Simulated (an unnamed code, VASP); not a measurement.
# InAs in two plane-wave programs, part 2 of 2

Wanted: the spread between two codes on one cell, functional and k mesh. The cell is taken from a series of runs on this material, whose earlier steps may have relaxed, scaled, displaced or heated it; both programs get it as it stands.

VASP 6.6.1 and the unnamed code.

So far: Set-up; the unnamed code: G0W0 gap, r2SCAN; VASP: G0W0 gap, r2SCAN.

### Step 3. VASP: G0W0 gap, r2SCAN (continued)

Level of this step: G0W0 on r2SCAN; plane waves and PAW (In_d_GW, As_GW) (VASP).

Numbers of over 12 decimals in the logs are rounded to 6 here.

Parts of OUTCAR (step 3):

```text
ion  position               nearest neighbor table
   1  0.000  0.000  0.000-   2 2.61   2 2.61   2 2.61   2 2.61
   2  0.750  0.750  0.750-   1 2.61   1 2.61   1 2.61   1 2.61

  LATTYP: Found a face centered cubic cell.
 ALAT       =     6.0360000000

 Subroutine GETGRP returns: Found 24 space group operations
 (whereof 24 operations were pure point group operations)

The static configuration has the point symmetry T_d .

 Found      4 irreducible k-points:

   k-points           NKPTS =      4   k-points in BZ     NKDIM =     27   number of bands    NBANDS=    264

   dimension x,y,z NGX =    24 NGY =   24 NGZ =   24
   dimension x,y,z NGXF=    48 NGYF=   48 NGZF=   48

   ENCUT  =  300.0 eV  22.05 Ry    4.70 a.u.   6.03  6.03  6.03*2*pi/ulx,y,z

   NELECT =      18.0000    total number of electrons

  energy-cutoff  :      300.00
  volume of cell :       54.98
      direct lattice vectors                 reciprocal lattice vectors
     0.000000000  3.018000000  3.018000000    -0.165672631  0.165672631  0.165672631
     3.018000000  0.000000000  3.018000000     0.165672631 -0.165672631  0.165672631
     3.018000000  3.018000000  0.000000000     0.165672631  0.165672631 -0.165672631

 k-points in reciprocal lattice and weights: Automatic mesh
   0.00000000  0.00000000  0.00000000       0.037
   0.33333333  0.00000000  0.00000000       0.296
   0.33333333  0.33333333  0.00000000       0.222
  -0.33333333  0.33333333  0.00000000       0.444

 E-fermi :   3.5346

 QP shifts <psi_nk| G(iteration)W_0 |psi_nk>: iteration 1
 for sc-GW calculations column KS-energies equals QP-energies in previous step
 and V_xc(KS)=  KS-energies - (<T + V_ion + V_H > + <T+V_H+V_ion>^1  + <V_x>^1)
 k-point   1 :       0.0000    0.0000    0.0000
  band No.  KS-energies  QP-energies   sigma(KS)   V_xc(KS)     V^pw_x(r,r')   Z            occupation Imag(sigma)
    ...
      6      -8.9059      -8.8927     -11.8113     -11.8301     -17.7640       0.6987       2.0000       0.8839
      7       3.4241       3.1355     -12.2682     -11.8956     -13.6908       0.7746       2.0000       0.0311
      8       3.4241       3.1355     -12.2682     -11.8956     -13.6908       0.7746       2.0000       0.0311
      9       3.4241       3.1355     -12.2682     -11.8956     -13.6908       0.7746       2.0000       0.0311
     10       3.6451       3.6332     -10.5414     -10.5262      -6.3370       0.7866       0.0000      -0.0577
     11       7.6234       7.4437      -9.6446      -9.4146      -5.1019       0.7815       0.0000      -0.0816
     12       7.6234       7.4437      -9.6446      -9.4146      -5.1019       0.7815       0.0000      -0.0816
     13       7.6234       7.4437      -9.6446      -9.4146      -5.1019       0.7815       0.0000      -0.0816
    ...

 k-point   2 :       0.3333    0.0000    0.0000
  band No.  KS-energies  QP-energies   sigma(KS)   V_xc(KS)     V^pw_x(r,r')   Z            occupation Imag(sigma)
    ...
      6      -7.8577      -7.8900     -12.3735     -12.3269     -17.9664       0.6924       2.0000       0.7229
      7      -1.4364      -1.8215     -11.3552     -10.8325     -13.8092       0.7368       2.0000       0.1405
      8       2.5941       2.2679     -11.9372     -11.5125     -13.4961       0.7680       2.0000       0.0320
      9       2.5941       2.2679     -11.9372     -11.5125     -13.4961       0.7680       2.0000       0.0320
     10       4.8513       4.7692      -9.9734      -9.8695      -5.7287       0.7904       0.0000      -0.0558
     11       8.4504       8.2720      -9.4803      -9.2516      -4.8106       0.7801       0.0000      -0.1069
     12       8.4504       8.2720      -9.4803      -9.2516      -4.8106       0.7801       0.0000      -0.1069
     13       9.9943       9.7733      -9.3456      -9.0583      -4.3448       0.7694       0.0000      -0.1668
    ...

 k-point   3 :       0.3333    0.3333    0.0000
  band No.  KS-energies  QP-energies   sigma(KS)   V_xc(KS)     V^pw_x(r,r')   Z            occupation Imag(sigma)
    ...
      6      -7.5017      -7.5315     -12.4537     -12.4111     -17.9257       0.6989       2.0000       0.6798
      7      -1.3959      -1.7837     -11.8437     -11.3238     -14.2162       0.7460       2.0000       0.1384
      8       1.4226       1.0588     -11.4365     -10.9578     -13.2542       0.7599       2.0000       0.0437
      9       1.4226       1.0588     -11.4365     -10.9578     -13.2542       0.7599       2.0000       0.0437
     10       5.4678       5.2292      -8.7253      -8.4241      -4.5835       0.7924       0.0000      -0.0696
     11       6.2774       6.1506      -9.4628      -9.3001      -5.1509       0.7794       0.0000      -0.0691
     12      11.3883      11.1726      -9.9072      -9.6220      -4.5919       0.7562       0.0000      -0.2008
     13      11.3883      11.1726      -9.9072      -9.6220      -4.5919       0.7562       0.0000      -0.2008
    ...

 k-point   4 :      -0.3333    0.3333    0.0000
  band No.  KS-energies  QP-energies   sigma(KS)   V_xc(KS)     V^pw_x(r,r')   Z            occupation Imag(sigma)
    ...
      6      -6.8874      -6.9209     -12.8798     -12.8311     -18.1568       0.6882       2.0000       0.5907
      7      -2.3234      -2.7502     -11.5938     -11.0110     -14.3441       0.7324       2.0000       0.1850
      8      -0.0805      -0.4796     -10.6355     -10.1074     -12.6837       0.7558       2.0000       0.0807
      9       1.6604       1.3044     -11.5576     -11.0909     -13.3166       0.7629       2.0000       0.0384
     10       6.0076       5.8364      -9.1524      -8.9346      -4.8766       0.7857       0.0000      -0.0687
     11       8.8537       8.7899     -10.0682      -9.9853      -5.2144       0.7684       0.0000      -0.1296
     12      10.5239      10.3590      -9.7325      -9.5176      -4.5629       0.7673       0.0000      -0.1680
     13      10.7842      10.5378      -9.5977      -9.2769      -4.4879       0.7680       0.0000      -0.1848
    ...
```

### Step 4. Side by side

Known differences besides the potentials themselves: VASP keeps PBE cores, the unnamed code makes them for the functional; fixed occupations in the unnamed code, narrow Gaussian smearing in VASP; the data sets hold 28 valence electrons in the unnamed code (on its default PAW (the set named soft_2) files) and 18 in VASP; the cutoff is 500 eV in the unnamed code and 300 eV in VASP; the unnamed code integrates over frequency by contour deformation, VASP on a grid of NOMEGA points; the unnamed code's G0W0 levels solve the quasiparticle equation, VASP's are linearised. Total energies have different zeros and are not compared.

Both answers:

| quantity | unnamed code | VASP | difference |
| --- | --- | --- | --- |
| G0W0 gap on the mesh (eV) | 0.48 | 0.50 | -0.02 |
| Kohn-Sham gap under it (eV) | 0.25 | 0.22 | +0.03 |

VASP's log warns that its frequency grid doesn't suit quasiparticle energies on this mesh.

### Step 5. Results

- difference in G0W0 gap on the mesh (G0W0 gap, r2SCAN): -0.015 eV

**Reading.** The difference in G0W0 gap on the mesh is -0.015 eV (G0W0 gap, r2SCAN). The data sets hold unlike numbers of valence electrons (28 in the unnamed code and 18 in VASP), so part of the differences comes from the potentials. Such differences can come from data sets, numerical settings and the points named under the comparisons, not from the functional's error against experiment.

Run times and hardware (G0W0, r2SCAN, InAs, 2 atoms, k-mesh 3×3×3, screening cutoff 160 eV), on shared hosts:

| program | cutoff | bands | empty bands | frequencies | hardware | wall time |
| --- | --- | --- | --- | --- | --- | --- |
| VASP | 300 eV | 264 | – | – | 4 MPI ranks of Intel Xeon Platinum 8259CL at 2.50GHz (Skylake/Cascade Lake) | not given |
| unnamed code | 500 eV | – | 252 | contour deformation | 12 threads of Arm Neoverse V2 | 7.8 s |

Each time is that of one step. Some steps read the files of earlier runs, which need not all be listed here.

### Following up the warning on the frequency grid

Before these numbers are used, one warning in the log of VASP's G0W0 run needs an answer:

```text
 -----------------------------------------------------------------------------
|                                                                             |
|           W    W    AA    RRRRR   N    N  II  N    N   GGGG   !!!           |
|           W    W   A  A   R    R  NN   N  II  NN   N  G    G  !!!           |
|           W    W  A    A  R    R  N N  N  II  N N  N  G       !!!           |
|           W WW W  AAAAAA  RRRRR   N  N N  II  N  N N  G  GGG   !            |
|           WW  WW  A    A  R   R   N   NN  II  N   NN  G    G                |
|           W    W  A    A  R    R  N    N  II  N    N   GGGG   !!!           |
|                                                                             |
|     Automatic setting of frequency mesh for GW failed. Frequency mesh       |
|     properly not suitable for determining QP energies. Consider             |
|     increasing number of kpoints.                                           |
|                                                                             |
 -----------------------------------------------------------------------------
```

With NOMEGA = 64 and the range left to VASP, the grid reaches 208 eV, and near 10 eV its points lie 0.43 eV apart. Its first step, 0.23 eV, is too large beside a starting gap of 0.22 eV. The warning suggests more k points, but the grid itself can be refined on the same mesh. Unless CSHIFT is set, fewer frequencies also mean a wider broadening of the response, and a wide broadening shifts the quasiparticle levels.

The cure is more frequencies, with the end of the grid's dense part (OMEGAMAX) set by hand. CSHIFT is fixed as well, or the broadening would change with every grid. After a fresh ground state and empty bands, the GW step runs with these changes:

```diff
-NOMEGA = 64
+NOMEGA = 384
+MAXMEM = 1400
+OMEGAMAX = 30
+CSHIFT = 0.2
```

MAXMEM only caps each rank's memory. Started by `mpirun -np 8 vasp_std`, it gives these band edges in OUTCAR:

```text
 k-point   1 :       0.0000    0.0000    0.0000
  band No.  KS-energies  QP-energies   sigma(KS)   V_xc(KS)     V^pw_x(r,r')   Z            occupation Imag(sigma)
    ...
      9       3.4241       3.1568     -12.2406     -11.8956     -13.6908       0.7751       2.0000       0.0041
     10       3.6451       3.6531     -10.5160     -10.5262      -6.3370       0.7841       0.0000      -0.0486
```

One finer run alone wouldn't show convergence, so it is part of a series:

| run | NOMEGA | OMEGAMAX (eV) | CSHIFT (eV) | spacing near 10 eV (eV) | grid warning | gap (eV) |
| --- | --- | --- | --- | --- | --- | --- |
| first run | 64 | default | default | 0.43 | yes | 0.498 |
| the same again | 64 | default | default | 0.43 | yes | 0.498 |
| test | 192 | 30 | 0.4 | 0.12 | yes | 0.510 |
| test | 192 | 30 | 0.2 | 0.12 | yes | 0.504 |
| rerun | 384 | 30 | 0.2 | 0.08 | no | 0.496 |

Doubling the grid from 192 to 384 points moves the gap by 8 meV, and the warning is gone. Halving the broadening from 0.4 to 0.2 eV moves it by 6 meV. So the frequency integration is now good to about 0.02 eV. The first run was on 4 MPI ranks of Intel Xeon Platinum 8259CL at 2.50GHz (Skylake/Cascade Lake), shared host. The new runs used another build of VASP 6.6.1, on 8 MPI ranks of AMD EPYC (Zen 3) in a virtual machine, shared host.

The gap goes from 0.498 to 0.496 eV. So the coarse grid happened to matter little here, which only the rerun could show. The reruns keep the bands, response cutoff and k mesh of the first, so they say nothing about convergence in those.

Beside the unnamed code, whose run is unchanged:

| quantity (eV) | unnamed code | VASP, first | VASP, rerun | difference, first | difference, rerun |
| --- | --- | --- | --- | --- | --- |
| G0W0 gap | 0.48 | 0.50 | 0.50 | -0.02 | -0.01 |

The two programs' G0W0 gaps were 0.02 eV apart, and now are 0.01 eV apart. Mending VASP's frequency grid hardly changes that.

[Lines on the potential files, build, host, timing and source positions are cut from VASP's logs without a mark.]

[Logs are printed without paths, hosts, clocks, repeated set-up lines and the standing remarks that a program may print on its own settings, such as how far it seeks lower states.]

[Hosts, paths, dates, database ids (printed as entryN), source tags and the programs' standing remarks are cut or masked in the printed files.]
